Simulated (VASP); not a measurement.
# How U changes Ni3Se4 (Wilkmanite), part 3 of 3

Wanted: how far the results for Ni3Se4 (Wilkmanite) hang on the Hubbard correction. The start is a cell from a database of measured crystal structures.

VASP 6.6.1, plane waves and PAW; the level of theory is named at each step.

Still holding for the runs below: The magnetic state follows from one typed start and may not be the lowest. The k-mesh is coarse for a metal.

So far. Step 6 (Series over U, start order fm, U 2): Energy at zero smearing: -32.18693 eV. Step 6 (Series over U, start order fm, U 2): The run ends at a pressure of -5.67 GPa, with forces up to 0.78 eV/Å.

### Step 7. Series over U, start order AFM, U 2

This step: PBEsol, DFT+U (Ni d 2 eV), spin-polarised from a ferrimagnetic start; plane waves and PAW (Se, Ni) (VASP 6.6.1).

File INCAR:

```
SYSTEM = Ni3Se4
PREC = Normal
ENCUT = 350
EDIFF = 1E-06
NELM = 150
ISMEAR = 0
SIGMA = 0.05
LREAL = .FALSE.
ALGO = Normal
GGA = PS
NBANDS = 38
ISPIN = 2
MAGMOM = 0 0 0 0 1 -1 1
LDAU = .TRUE.
LDAUTYPE = 2
LDAUL = -1 2
LDAUU = 0 2
LDAUJ = 0 0
LDAUPRINT = 1
LASPH = .TRUE.
LMAXMIX = 4
LORBIT = 11
LWAVE = .FALSE.
LCHARG = .FALSE.
KPAR = 2
AMIX = 0.2
BMIX = 1E-04
AMIX_MAG = 0.8
BMIX_MAG = 1E-04
NEDOS = 1200
```

File POSCAR:

```
Ni3Se4
1.0
    6.0708910180     -1.8165000000      0.0000000000
    6.0708910180      1.8165000000      0.0000000000
   -3.1519490422      0.0000000000      5.3277952984
Se Ni
4 3
Direct
    0.6246700000      0.6246700000      0.2913400000
    0.3753300000      0.3753300000      0.7086600000
    0.1246700000      0.1246700000      0.7913400000
    0.8753300000      0.8753300000      0.2086600000
    0.2500000000      0.2500000000      0.2500000000
    0.7500000000      0.7500000000      0.7500000000
    0.0000000000      0.0000000000      0.0000000000
```

File KPOINTS:

```
Automatic mesh
0
Gamma
5 5 3
0 0 0
```

PAW data sets: Se and Ni (PBE family, release 64).

The run is started by

```bash
mpirun -np 2 vasp_std
```

What it wrote:

```text
[... set-up lines as in an earlier step ...]
 entering main loop
       N       E                     dE             d eps       ncg     rms          rms(c)
DAV:   1     0.350841397501E+03    0.35084E+03   -0.17854E+04  3648   0.111E+03
DAV:   2     0.207723784567E+01   -0.34876E+03   -0.33338E+03  3774   0.293E+02
DAV:   3    -0.331030993465E+02   -0.35180E+02   -0.33972E+02  4254   0.105E+02
DAV:   4    -0.342735897220E+02   -0.11705E+01   -0.11635E+01  4304   0.196E+01
[...]
DAV:  27    -0.321900429334E+02   -0.10383E-05   -0.35221E-05  3594   0.660E-02    0.308E-03
DAV:  28    -0.321900439881E+02   -0.10547E-05   -0.40624E-06  3102   0.214E-02    0.163E-03
DAV:  29    -0.321900439711E+02    0.16970E-07   -0.25172E-07  1962   0.478E-03
   1 F= -.32190044E+02 E0= -.32186931E+02  d E =-.622622E-02  mag=    -0.4869
```

It took 90 s on 2 MPI ranks of Intel Xeon Platinum 8488C (Sapphire Rapids), shared host; peak memory 0.46 GiB.

From OUTCAR (step 7):

```text
  Total       -4.8389492     -3.5165406     -4.0968706      0.0000000      0.0000000     -0.1357056
  in kB      -65.9775651    -47.9469355    -55.8595545      0.0000000      0.0000000     -1.8503042
  external PRESSURE =     -56.5946850 kB  Pullay stress =       0.0000000 kB

 POSITION                                       TOTAL-FORCE (eV/Angst)
 -----------------------------------------------------------------------------------
      6.66632      0.00000      1.55220         0.341953      0.000000      0.358905
      2.32351      0.00000      3.77560        -0.341896      0.000000     -0.359069
     -0.98055      0.00000      4.21610         0.472172      0.000000      0.045979
      9.97038      0.00000      1.11170        -0.472281      0.000000     -0.045837
      2.24746      0.00000      1.33195         0.679789      0.000000     -0.374716
      6.74237      0.00000      3.99585        -0.679800      0.000000      0.374729
      0.00000      0.00000      0.00000         0.000063      0.000000      0.000009
 -----------------------------------------------------------------------------------
    total drift:                                0.000010      0.000000     -0.000008

  FREE ENERGIE OF THE ION-ELECTRON SYSTEM (eV)
  ---------------------------------------------------
  free  energy   TOTEN  =       -32.1900439711 eV
[... 11 lines left out ...]
    6        0.000   0.001  -0.328  -0.327
    7       -0.004  -0.006   0.225   0.215
--------------------------------------------------
tot         -0.020   0.005  -0.434  -0.449

[... 2 parts as in an earlier step ...]

[... 1 further part left out ...]
[key lines of the parts left out:]
E-fermi :   6.2072
```

The density of states holds every band computed, so its fall toward the upper end of the range is no gap.

Energy at zero smearing: -32.18693 eV.

### Step 8. Series over U, start order fm, U 4

This step: PBEsol, DFT+U (Ni d 4 eV), spin-polarised from a ferromagnetic start; plane waves and PAW (Se, Ni) (VASP 6.6.1).

INCAR: that of step 7 with these lines changed.

```diff
@@ -12,3 +12,3 @@
 ISPIN = 2
-MAGMOM = 0 0 0 0 1 -1 1
+MAGMOM = 0 0 0 0 1 1 1
 LDAU = .TRUE.
@@ -16,3 +16,3 @@
 LDAUL = -1 2
-LDAUU = 0 2
+LDAUU = 0 4
 LDAUJ = 0 0
```

POSCAR is that of step 7.

KPOINTS is that of step 7.

The run is started by

```bash
mpirun -np 2 vasp_std
```

What it wrote:

```text
[... set-up lines as in an earlier step ...]
 entering main loop
       N       E                     dE             d eps       ncg     rms          rms(c)
DAV:   1     0.352933654339E+03    0.35293E+03   -0.17976E+04  3648   0.111E+03
DAV:   2     0.671440367051E+01   -0.34622E+03   -0.33147E+03  3774   0.292E+02
DAV:   3    -0.284597565134E+02   -0.35174E+02   -0.34060E+02  4252   0.107E+02
DAV:   4    -0.295401466555E+02   -0.10804E+01   -0.10745E+01  4266   0.189E+01
[...]
DAV:  82    -0.286763907606E+02   -0.45157E-03   -0.56428E-04  5758   0.298E-01    0.217E-01
DAV:  83    -0.286764763937E+02   -0.85633E-04   -0.92964E-05  4846   0.871E-02    0.219E-01
DAV:  84    -0.286764759179E+02    0.47584E-06   -0.46670E-06  3612   0.167E-02
   1 F= -.28676476E+02 E0= -.28673865E+02  d E =-.522250E-02  mag=     1.1524
```

The job ended after 4.5 min (2 MPI ranks; peak memory 0.46 GiB; 8.8 min of CPU time).

Parts of OUTCAR (step 8):

```text
  Total       -5.3449842     -5.2779040     -5.5906953      0.0000000      0.0000000     -0.2502913
  in kB      -72.8771937    -71.9625770    -76.2273879      0.0000000      0.0000000     -3.4126435
  external PRESSURE =     -73.6890528 kB  Pullay stress =       0.0000000 kB

 POSITION                                       TOTAL-FORCE (eV/Angst)
 -----------------------------------------------------------------------------------
      6.66632      0.00000      1.55220         0.327818     -0.000000      0.391031
      2.32351      0.00000      3.77560        -0.327818     -0.000000     -0.391031
     -0.98055      0.00000      4.21610         0.576459     -0.000000      0.126128
      9.97038      0.00000      1.11170        -0.576459     -0.000000     -0.126128
      2.24746      0.00000      1.33195         0.721884     -0.000000     -0.373255
      6.74237      0.00000      3.99585        -0.721884     -0.000000      0.373255
      0.00000      0.00000      0.00000         0.000000      0.000000      0.000000
 -----------------------------------------------------------------------------------
    total drift:                                0.000000      0.000000      0.000000

  FREE ENERGIE OF THE ION-ELECTRON SYSTEM (eV)
  ---------------------------------------------------
  free  energy   TOTEN  =       -28.6764759179 eV
[... 11 lines left out ...]
    6        0.003   0.008   0.262   0.274
    7        0.006   0.006   0.506   0.517
--------------------------------------------------
tot          0.044   0.030   1.034   1.108

[... 2 parts as in an earlier step ...]

[... 1 further part left out ...]
[key lines of the parts left out:]
E-fermi :   6.1522
```

Spin moment in the PAW sphere by atom:

| atom | spin moment in the PAW sphere (μB) |
| --- | --- |
| Se1 | 0.005 |
| Se2 | 0.005 |
| Se3 | 0.016 |
| Se4 | 0.016 |
| Ni5 | 0.274 |
| Ni6 | 0.274 |
| Ni7 | 0.517 |

The density of states holds every band computed, so its fall toward the upper end of the range is no gap.

Energy at zero smearing: -28.67386 eV.

### Step 9. Series over U, start order AFM, U 4

This step: PBEsol, DFT+U (Ni d 4 eV), spin-polarised from a ferrimagnetic start; plane waves and PAW (Se, Ni) (VASP 6.6.1).

INCAR: that of step 8 with these lines changed.

```diff
@@ -12,3 +12,3 @@
 ISPIN = 2
-MAGMOM = 0 0 0 0 1 1 1
+MAGMOM = 0 0 0 0 1 -1 1
 LDAU = .TRUE.
```

POSCAR is that of step 8.

KPOINTS is that of step 8.

The run is started by

```bash
mpirun -np 2 vasp_std
```

What it wrote:

```text
[... set-up lines as in an earlier step ...]
 entering main loop
       N       E                     dE             d eps       ncg     rms          rms(c)
DAV:   1     0.353207722908E+03    0.35321E+03   -0.17999E+04  3648   0.111E+03
DAV:   2     0.694230563992E+01   -0.34627E+03   -0.33150E+03  3756   0.292E+02
DAV:   3    -0.284996664138E+02   -0.35442E+02   -0.34367E+02  4214   0.108E+02
DAV:   4    -0.296114220355E+02   -0.11118E+01   -0.11044E+01  4300   0.192E+01
[...]
DAV:  31    -0.288035147060E+02    0.29205E-05   -0.16483E-05  2982   0.527E-02    0.124E-02
DAV:  32    -0.288035177976E+02   -0.30916E-05   -0.73549E-06  2678   0.458E-02    0.573E-03
DAV:  33    -0.288035182640E+02   -0.46633E-06   -0.10091E-06  2066   0.138E-02
   1 F= -.28803518E+02 E0= -.28801461E+02  d E =-.411464E-02  mag=     0.5644
```

Run time: 99 s. Hardware: 2 MPI ranks; peak memory 0.46 GiB; 3.2 min of CPU time.

OUTCAR, selected parts (step 9):

```text
  Total       -3.1812939     -3.2854353     -2.5835387      0.0000000      0.0000000     -0.1881275
  in kB      -43.3759511    -44.7958868    -35.2257459      0.0000000      0.0000000     -2.5650596
  external PRESSURE =     -41.1325279 kB  Pullay stress =       0.0000000 kB

 POSITION                                       TOTAL-FORCE (eV/Angst)
 -----------------------------------------------------------------------------------
      6.66632      0.00000      1.55220         0.263370      0.000000      0.238164
      2.32351      0.00000      3.77560        -0.231375      0.000000     -0.341124
     -0.98055      0.00000      4.21610         0.297606      0.000000      0.089364
      9.97038      0.00000      1.11170        -0.572840      0.000000      0.333464
      2.24746      0.00000      1.33195         0.891190      0.000000     -0.398460
      6.74237      0.00000      3.99585        -0.703953      0.000000      0.259541
      0.00000      0.00000      0.00000         0.056002      0.000000     -0.180949
 -----------------------------------------------------------------------------------
    total drift:                                0.000010      0.000000     -0.000012

  FREE ENERGIE OF THE ION-ELECTRON SYSTEM (eV)
  ---------------------------------------------------
  free  energy   TOTEN  =       -28.8035182640 eV
[... 11 lines left out ...]
    6       -0.000   0.009  -0.897  -0.889
    7        0.001  -0.001   0.783   0.784
--------------------------------------------------
tot          0.024   0.068   0.452   0.544

[... 2 parts as in an earlier step ...]

[... 1 further part left out ...]
[key lines of the parts left out:]
E-fermi :   6.0850
```

Spin moment in the PAW sphere by atom:

| atom | spin moment in the PAW sphere (μB) |
| --- | --- |
| Se1 | -0.001 |
| Se2 | 0.023 |
| Se3 | 0.058 |
| Se4 | -0.014 |
| Ni5 | 0.584 |
| Ni6 | -0.889 |
| Ni7 | 0.784 |

Energy at zero smearing: -28.80146 eV.

The run ends at a pressure of -4.11 GPa, with forces up to 0.98 eV/Å.

### Step 10. Series over U, start order fm, U 6

This step: PBEsol, DFT+U (Ni d 6 eV), spin-polarised from a ferromagnetic start; plane waves and PAW (Se, Ni) (VASP 6.6.1).

INCAR: that of step 9 with these lines changed.

```diff
@@ -12,8 +12,8 @@
 ISPIN = 2
-MAGMOM = 0 0 0 0 1 -1 1
+MAGMOM = 0 0 0 0 1 1 1
 LDAU = .TRUE.
-LDAUTYPE = 2
+LDAUTYPE = 1
 LDAUL = -1 2
-LDAUU = 0 4
-LDAUJ = 0 0
+LDAUU = 0 6
+LDAUJ = 0 0.5
 LDAUPRINT = 1
```

POSCAR is that of step 9.

KPOINTS is that of step 9.

The run is started by

```bash
mpirun -np 2 vasp_std
```

What it wrote:

```text
[... set-up lines as in an earlier step ...]
 entering main loop
       N       E                     dE             d eps       ncg     rms          rms(c)
DAV:   1     0.354617225336E+03    0.35462E+03   -0.18087E+04  3648   0.112E+03
DAV:   2     0.101482859306E+02   -0.34447E+03   -0.33025E+03  3768   0.291E+02
DAV:   3    -0.253285494933E+02   -0.35477E+02   -0.34449E+02  4202   0.109E+02
DAV:   4    -0.263826809182E+02   -0.10541E+01   -0.10473E+01  4262   0.188E+01
[...]
DAV:  27    -0.268697609418E+02   -0.34385E-05   -0.83237E-06  4656   0.425E-02    0.731E-03
DAV:  28    -0.268697628508E+02   -0.19090E-05   -0.57425E-06  2828   0.356E-02    0.384E-03
DAV:  29    -0.268697634911E+02   -0.64030E-06   -0.59297E-06  3594   0.284E-02
   1 F= -.26869763E+02 E0= -.26866742E+02  d E =-.604312E-02  mag=     2.5066
```

It took 92 s on 2 MPI ranks; peak memory 0.45 GiB.

From OUTCAR (step 10):

```text
  Total       -1.3785856     -1.1711582     -0.4210553      0.0000000      0.0000000      0.1918736
  in kB      -18.7965848    -15.9683767     -5.7409580      0.0000000      0.0000000      2.6161363
  external PRESSURE =     -13.5019732 kB  Pullay stress =       0.0000000 kB

 POSITION                                       TOTAL-FORCE (eV/Angst)
 -----------------------------------------------------------------------------------
      6.66632      0.00000      1.55220         0.065682      0.000000      0.403530
      2.32351      0.00000      3.77560        -0.065682      0.000000     -0.403530
     -0.98055      0.00000      4.21610         0.293953      0.000000     -0.251293
      9.97038      0.00000      1.11170        -0.293953      0.000000      0.251293
      2.24746      0.00000      1.33195         0.786669      0.000000     -0.243699
      6.74237      0.00000      3.99585        -0.786669      0.000000      0.243699
      0.00000      0.00000      0.00000         0.000000      0.000000     -0.000000
 -----------------------------------------------------------------------------------
    total drift:                                0.000000      0.000000      0.000000

  FREE ENERGIE OF THE ION-ELECTRON SYSTEM (eV)
  ---------------------------------------------------
  free  energy   TOTEN  =       -26.8697634911 eV
[... 11 lines left out ...]
    6        0.008   0.004   1.084   1.096
    7        0.017   0.017   0.598   0.632
--------------------------------------------------
tot          0.078  -0.300   2.776   2.553

[... 2 parts as in an earlier step ...]

[... 1 further part left out ...]
[key lines of the parts left out:]
E-fermi :   6.0124
```

Energy at zero smearing: -26.86674 eV.

The run ends at a pressure of -1.35 GPa, with forces up to 0.82 eV/Å.

### Step 11. Series over U, start order AFM, U 6

This step: PBEsol, DFT+U (Ni d 6 eV), spin-polarised from a ferrimagnetic start; plane waves and PAW (Se, Ni) (VASP 6.6.1).

INCAR: that of step 10 with these lines changed.

```diff
@@ -12,3 +12,3 @@
 ISPIN = 2
-MAGMOM = 0 0 0 0 1 1 1
+MAGMOM = 0 0 0 0 1 -1 1
 LDAU = .TRUE.
```

POSCAR is that of step 10.

KPOINTS is that of step 10.

The run is started by

```bash
mpirun -np 2 vasp_std
```

What it wrote:

```text
[... set-up lines as in an earlier step ...]
 entering main loop
       N       E                     dE             d eps       ncg     rms          rms(c)
DAV:   1     0.354927824730E+03    0.35493E+03   -0.18110E+04  3648   0.112E+03
DAV:   2     0.103495018852E+02   -0.34458E+03   -0.33029E+03  3770   0.291E+02
DAV:   3    -0.253989499501E+02   -0.35748E+02   -0.34793E+02  4208   0.110E+02
DAV:   4    -0.264615952304E+02   -0.10626E+01   -0.10565E+01  4256   0.190E+01
[...]
DAV:  23    -0.268990015845E+02   -0.31340E-05   -0.58068E-06  2880   0.337E-02    0.667E-03
DAV:  24    -0.268990043453E+02   -0.27608E-05   -0.11705E-05  4134   0.512E-02    0.348E-03
DAV:  25    -0.268990050570E+02   -0.71170E-06   -0.41095E-06  3256   0.153E-02
   1 F= -.26899005E+02 E0= -.26897042E+02  d E =-.392653E-02  mag=     0.6826
```

Elapsed: 75 s, on 2 MPI ranks; peak memory 0.46 GiB; 2.5 min of CPU time.

From OUTCAR (step 11):

```text
  Total       -1.1127325     -1.1587137     -0.3890054      0.0000000      0.0000000     -0.0176555
  in kB      -15.1717604    -15.7987006     -5.3039679      0.0000000      0.0000000     -0.2407270
  external PRESSURE =     -12.0914763 kB  Pullay stress =       0.0000000 kB

 POSITION                                       TOTAL-FORCE (eV/Angst)
 -----------------------------------------------------------------------------------
      6.66632      0.00000      1.55220         0.037453      0.000000      0.303440
      2.32351      0.00000      3.77560        -0.103044      0.000000     -0.377774
     -0.98055      0.00000      4.21610         0.125776      0.000000      0.107649
      9.97038      0.00000      1.11170        -0.410809      0.000000      0.522573
      2.24746      0.00000      1.33195         0.940380      0.000000     -0.390994
      6.74237      0.00000      3.99585        -0.692081      0.000000      0.148597
      0.00000      0.00000      0.00000         0.102326      0.000000     -0.313492
 -----------------------------------------------------------------------------------
    total drift:                               -0.000039      0.000000      0.000037

  FREE ENERGIE OF THE ION-ELECTRON SYSTEM (eV)
  ---------------------------------------------------
  free  energy   TOTEN  =       -26.8990050570 eV

  energy  without entropy=      -26.8950785250  energy(sigma->0) =      -26.89704179

 magnetization (x)
# of ion       s       p       d       tot
------------------------------------------
    1        0.007  -0.069   0.002  -0.059
    2        0.006  -0.007   0.000  -0.002
    3       -0.005   0.047  -0.002   0.039
    4        0.007  -0.110   0.001  -0.102
    5        0.010   0.010   0.950   0.970
    6       -0.002   0.007  -1.186  -1.180
    7        0.004   0.000   1.062   1.066
--------------------------------------------------
tot          0.028  -0.121   0.827   0.733

[... 2 parts as in an earlier step ...]

[... 1 further part left out ...]
[key lines of the parts left out:]
E-fermi :   5.9758
```

Energy at zero smearing: -26.89704 eV.

The run ends at a pressure of -1.21 GPa, with forces up to 1.0 eV/Å.

### Step 12. Summary

This step: DFT+U series, PBEsol; plane waves and PAW (VASP 6.6.1).

No new run; the numbers come from the runs before.

Energies at different U are not comparable. U series, by row:

| U (eV) | J (eV) | LDAUTYPE | start | energy (eV/atom) | mean moment (μB) | gap on the mesh (eV) | pressure (GPa) |
| --- | --- | --- | --- | --- | --- | --- | --- |
| 0 | 0 | - | fm | -5.126 | 0.005667 | 0 | -4.588 |
| 0 | 0 | - | afm | -5.126 | 0.017 | 0 | -4.584 |
| 1 | 0 | 2 | fm | -4.858 | 0.09733 | 0 | -5.257 |
| 1 | 0 | 2 | afm | -4.858 | 0.09767 | 0 | -5.262 |
| 2 | 0 | 2 | fm | -4.598 | 0.2897 | 0 | -5.666 |
| 2 | 0 | 2 | afm | -4.598 | 0.2893 | 0 | -5.659 |
| 4 | 0 | 2 | fm | -4.096 | 0.355 | 0 | -7.369 |
| 4 | 0 | 2 | afm | -4.114 | 0.7523 | 0 | -4.113 |
| 6 | 0.5 | 1 | fm | -3.838 | 0.9413 | 0 | -1.35 |
| 6 | 0.5 | 1 | afm | -3.842 | 1.072 | 0 | -1.209 |

### Step 13. Outcome

| Property | Result |
| --- | --- |
| U = 0 eV, J = 0 eV, fm start | mean size of the moments 0.01 μB |
| U = 0 eV, J = 0 eV, afm start | mean size of the moments 0.02 μB |
| U = 1 eV, J = 0 eV, fm start | mean size of the moments 0.10 μB |
| U = 1 eV, J = 0 eV, afm start | mean size of the moments 0.10 μB |
| U = 2 eV, J = 0 eV, fm start | mean size of the moments 0.29 μB |
| U = 2 eV, J = 0 eV, afm start | mean size of the moments 0.29 μB |
| U = 4 eV, J = 0 eV, fm start | mean size of the moments 0.35 μB |
| U = 4 eV, J = 0 eV, afm start | mean size of the moments 0.75 μB |
| U = 6 eV, J = 0.5 eV, fm start | mean size of the moments 0.94 μB |
| U = 6 eV, J = 0.5 eV, afm start | mean size of the moments 1.07 μB |

**Reading.** For the ferromagnetic start without J, from U = 0 to 4 eV the mean moment goes from 0.01 to 0.35 μB, the cell stays metallic, and the pressure goes from -4.6 to -7.4 GPa. At U = 4 and 6 eV the other start ends lower in energy than the ferromagnetic one, so this line doesn't follow the lower state. A jump between neighbouring rows can also mean that the runs ended in different spin or orbital states. U acts inside the PAW spheres, so the same number means something else in a code with other projectors.

### Going back: the electronic cycle stopped too early

The electronic cycle of the density-of-states run in step 8 ended like this:

```text
DAV:  82    -0.286763907606E+02   -0.45157E-03   -0.56428E-04  5758   0.298E-01    0.217E-01
DAV:  83    -0.286764763937E+02   -0.85633E-04   -0.92964E-05  4846   0.871E-02    0.219E-01
DAV:  84    -0.286764759179E+02    0.47584E-06   -0.46670E-06  3612   0.167E-02
```

It met EDIFF = 1e-06 eV while the density's residual, rms(c) in the last column, was still 0.022. EDIFF only tests the change in energy from one step to the next, and that can pause while the density is still moving.

The rerun has a tighter EDIFF. Gentler mixing helps it to converge. Changes to INCAR:

```diff
-EDIFF = 1E-06
+EDIFF = 1E-09
-NELM = 150
+NELM = 500
-AMIX = 0.2
+AMIX = 0.1
-BMIX = 1E-04
+BMIX = 1
-AMIX_MAG = 0.8
+AMIX_MAG = 0.4
-BMIX_MAG = 1E-04
+BMIX_MAG = 1
+AMIN = 0.01
```

Started by `mpirun -np 2 vasp_std`, it ends with:

```text
DAV: 268    -0.287382497851E+02    0.76961E-08   -0.53337E-09  2832   0.828E-04    0.123E-04
DAV: 269    -0.287382497895E+02   -0.43729E-08   -0.10109E-08  2948   0.142E-03    0.209E-04
DAV: 270    -0.287382497900E+02   -0.56934E-09   -0.32844E-09  2518   0.589E-04
   1 F= -.28738250E+02 E0= -.28735364E+02  d E =-.577151E-02  mag=     1.9081
```

Before and after:

| run | EDIFF (eV) | last rms(c) | energy (eV) | pressure (GPa) | largest atomic moment (μB) | largest force (eV/Å) | wall time |
| --- | --- | --- | --- | --- | --- | --- | --- |
| first run | 1e-06 | 2.2e-02 | -28.6739 | -7.37 | 0.517 | 0.813 | 4.5 min |
| test | 1e-08 | 6.6e-05 | -28.7354 | -4.89 | 0.756 | 0.847 | 7.2 min |
| rerun | 1e-09 | 2.1e-05 | -28.7354 | -4.89 | 0.756 | 0.847 | 7.1 min |

The last two rows agree within 0.0001 eV, 0.01 GPa, 0.001 μB and 0.001 eV/Å, so these results are converged in this setting to about that. The first run was on 2 MPI ranks of Intel Xeon Platinum 8488C (Sapphire Rapids), shared host. The new runs used another build of VASP 6.6.1, on 2 MPI ranks of AMD EPYC (Zen 4) in a virtual machine, shared host.

The energy goes from -28.6739 to -28.7354 eV, the pressure goes from -7.37 to -4.89 GPa and the largest atomic moment goes from 0.517 to 0.756 μB (+46.2 %). The rerun also ends with another magnetic moment than the first run. Single force components change by up to 0.164 eV/Å. The new values replace the first ones. Whatever else rests on the first run is still printed as it gave it, and may be off too.

[Lines on the potential files, build, host, timing and source positions are cut from VASP's logs without a mark.]

[Logs are printed without paths, hosts, clocks, repeated set-up lines and the standing remarks that a program may print on its own settings, such as how far it seeks lower states.]

[Hosts, paths, dates, database ids (printed as entryN), source tags and the programs' standing remarks are cut or masked in the printed files.]

[In band tables of VASP the shares of atoms and orbitals are scaled to a sum of 1 inside the atoms' spheres.]

[Runs that stopped without an error message from VASP are left out.]
